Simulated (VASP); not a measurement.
Here is a VASP 6.6.1 calculation.

File POSCAR:

```
PbSe
1.0
    0.0000000000      3.4232041329      3.4232041329
    3.4232041329      0.0000000000      3.4232041329
    3.4232041329      3.4232041329      0.0000000000
Pb Se
1 1
Direct
    0.0000000000      0.0000000000      0.0000000000
    0.2500000000      0.2500000000      0.2500000000
```

The input INCAR.step1:

```
PREC = Accurate
ENCUT = 500
EDIFF = 1E-8
ISMEAR = 0
SIGMA = 0.01
LREAL = F
LASPH = T
NELM = 100
ALGO = Normal
LWAVE = T
LCHARG = F
GGA = PE
```

INCAR.step2

```
PREC = Accurate
ENCUT = 500
EDIFF = 1E-8
ISMEAR = 0
SIGMA = 0.01
LREAL = F
LASPH = T
NELM = 1
ALGO = Exact
LWAVE = T
LCHARG = F
GGA = PE
NBANDS = 41
LOPTICS = T
ISTART = 1
```

Contents of INCAR.step3:

```
PREC = Accurate
ENCUT = 500
EDIFF = 1E-8
ISMEAR = 0
SIGMA = 0.01
LREAL = F
LASPH = T
ALGO = EVGW0
LWAVE = F
LCHARG = F
GGA = PE
NELMGW = 1
NBANDS = 41
ENCUTGW = 60.0
NOMEGA = 48
PRECFOCK = Fast
ISTART = 1
NBANDSGW = 19
```

Contents of KPOINTS:

```
regular mesh
0
Gamma
  4 4 4
```

Potentials or basis: VASP PAW PBE potentials, release 64 (Pb_d_GW, Se_GW).

Run with:

```sh
$ cat potpaw_PBE.64/Pb_d_GW/POTCAR potpaw_PBE.64/Se_GW/POTCAR > POTCAR
$ cp INCAR.step1 INCAR
$ mpirun -np 1 vasp_std > vasp.out
$ cp INCAR.step2 INCAR
$ mpirun -np 1 vasp_std > vasp.out
$ cp INCAR.step3 INCAR
$ mpirun -np 1 vasp_std > vasp.out
```

Question: What does it give for the quasiparticle gap?

Answer: 1.43 eV.

Question: What does it give for the least direct quasiparticle gap?

Answer: 2.21 eV.

Question: What does it give for the band gap on the k mesh, mean-field level?

Answer: 0.62 eV, indirect (least direct gap 1.15 eV).

Caveat: screening cutoff and mesh are small and nothing is extrapolated, so the quasiparticle values aren't converged; spin-orbit coupling is left out, which moves the levels of the heavy elements. A k mesh can miss the band edges.

Cost: the VASP run behind this (2 atoms in its input) took 8.1 min of wall time on one MPI rank of Intel Xeon 8259CL. The host was shared with other jobs, which can slow a run.

A closer look at the VASP input:

There is a warning in the output of the VASP run above:

```
Automatic setting of frequency mesh for GW failed. Frequency mesh
properly not suitable for determining QP energies. Consider
increasing number of kpoints.
```

The frequency grid, with NOMEGA = 48 and OMEGAMAX left to VASP, is too coarse for a Kohn–Sham gap of 0.62 eV. The warning speaks of k-points, but it appears when OMEGAMAX/NOMEGA is more than about half the Kohn–Sham gap, and a denser frequency grid ends it on the same k mesh.

The run was repeated with these lines in the INCAR, and nothing else changed:

```
NOMEGA = 112
OMEGAMAX = 30
```

The warning no longer appears. A third run, with NOMEGA = 208, tests whether that is enough.

|  | first run | second run | third run |
| --- | --- | --- | --- |
| quasiparticle gap (eV) | 1.43 | 0.66 | 0.64 |
| least direct quasiparticle gap (eV) | 2.21 | 1.38 | 1.36 |

The coarse grid made the gap 0.77 eV wider than the second run's. Refining further moves it by only 0.02 eV, so about 0.64 eV is the value to keep from these settings. The k mesh, the bands and the response cutoff are unchanged, so this says nothing about their convergence.

All runs used VASP 6.6.1, the later ones in a build with local bug fixes that don't change this comparison. The second took 225 s on one core of an Intel Xeon 6975P-C, on a shared host.
